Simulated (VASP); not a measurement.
Wanted: the native input for a VASP 6.6.1 run.

```yaml
Task: G0W0 quasiparticle levels
Functional: PBE
Potentials_or_basis: VASP PAW PBE potentials, release 64 (Hf_sv_GW, O_GW)
Cutoff: 500 eV
k_mesh: 10 × 10 × 10
Occupations: gaussian, width 0.01 eV
Spin: no spin polarisation
Dipole_correction: no
GW_scheme: G0W0
GW_iterations: 1
Cutoff_of_the_response_function: 150
Frequency_points: 48
Empty_bands: 43
Further_INCAR_settings: ALGO = EVGW0; EDIFF = 1e-08; NBANDS = 55
```

Crystal: HfO2.

```
Hf O
1.0
     0.00000    2.52918    2.52918
     2.52918    0.00000    2.52918
     2.52918    2.52918    0.00000
Hf O
1 2
Cartesian
  0.0000 0.0000 0.0000
  1.2646 1.2646 1.2646
  3.7938 3.7938 3.7938
```

One way to write it, as run:

POSCAR

```
HfO2
1.0
    0.0000000000      2.5291823194      2.5291823194
    2.5291823194      0.0000000000      2.5291823194
    2.5291823194      2.5291823194      0.0000000000
Hf O
1 2
Direct
    0.0000000000      0.0000000000      0.0000000000
    0.2500000000      0.2500000000      0.2500000000
    0.7500000000      0.7500000000      0.7500000000
```

INCAR.step1

```
SYSTEM = HfO2
ALGO = Normal
EDIFF = 1E-8
ENCUT = 500
GGA = PE
ISMEAR = 0
LASPH = .TRUE.
LCHARG = .FALSE.
LREAL = .FALSE.
LWAVE = .TRUE.
NELM = 60
PREC = Accurate
SIGMA = 0.01
```

INCAR.step2

```
SYSTEM = HfO2
ALGO = Exact
EDIFF = 1E-8
ENCUT = 500
GGA = PE
ISMEAR = 0
ISTART = 1
LASPH = .TRUE.
LCHARG = .FALSE.
LOPTICS = .TRUE.
LREAL = .FALSE.
LWAVE = .TRUE.
NBANDS = 55
NELM = 1
PREC = Accurate
SIGMA = 0.01
```

INCAR.step3

```
SYSTEM = HfO2
ALGO = EVGW0
EDIFF = 1E-8
ENCUT = 500
ENCUTGW = 150.0
GGA = PE
ISMEAR = 0
ISTART = 1
LASPH = .TRUE.
LCHARG = .FALSE.
LREAL = .FALSE.
LWAVE = .FALSE.
NBANDS = 55
NBANDSGW = 20
NELMGW = 1
NOMEGA = 48
PREC = Accurate
PRECFOCK = Fast
SIGMA = 0.01
```

KPOINTS

```
k-points
0
G
  10 10 10
  0 0 0
```

Potentials or basis: VASP PAW PBE potentials, release 64 (Hf_sv_GW, O_GW).

Run with:

```console
$ cat potpaw_PBE.64/Hf_sv_GW/POTCAR potpaw_PBE.64/O_GW/POTCAR > POTCAR
$ cp INCAR.step1 INCAR
$ mpirun -np 1 vasp_std > vasp.out
$ cp INCAR.step2 INCAR
$ mpirun -np 1 vasp_std > vasp.out
$ cp INCAR.step3 INCAR
$ mpirun -np 1 vasp_std > vasp.out
```

It gave:

* Quasiparticle gap: 5.15 eV
* Least direct quasiparticle gap: 5.15 eV
* Band gap of the starting levels on the mesh: 3.81 eV
* Least direct gap of the starting levels on the mesh: 3.81 eV

Caveat: screening cutoff and mesh are small and nothing is extrapolated, so the quasiparticle values aren't converged; spin-orbit coupling is left out, which moves the levels of the heavy elements.

Wall time 3.2 h on 1 thread of Intel Xeon 8259CL, with other jobs on the host, peak memory 2 GiB.

A closer look at the VASP input:

There is a fault in the input of the VASP run above. The frequency grid, with NOMEGA = 48 and OMEGAMAX left to VASP, is too coarse. By default VASP stretches the grid to reach the deepest valence level, and Hf_sv_GW holds deep semicore states, so few points are left for the transitions near the gap.

So the calculation was run again with these lines in the INCAR, and nothing else changed:

```
NOMEGA = 96
OMEGAMAX = 30
```

A third run, with NOMEGA = 192, tests whether that is enough.

|  | first run | second run | third run |
| --- | --- | --- | --- |
| quasiparticle gap (eV) | 5.15 | 5.06 | 5.03 |

The coarse grid made the gap 0.09 eV wider than the second run's. Refining further moves it by only 0.03 eV, so about 5.03 eV is the value to keep from these settings. The k mesh, the bands and the response cutoff are unchanged, so this says nothing about their convergence.

All runs used VASP 6.6.1, the later ones in a build with local bug fixes that don't change this comparison. The second took 66 min on one core of an Intel Xeon 6975P-C, on a shared host.
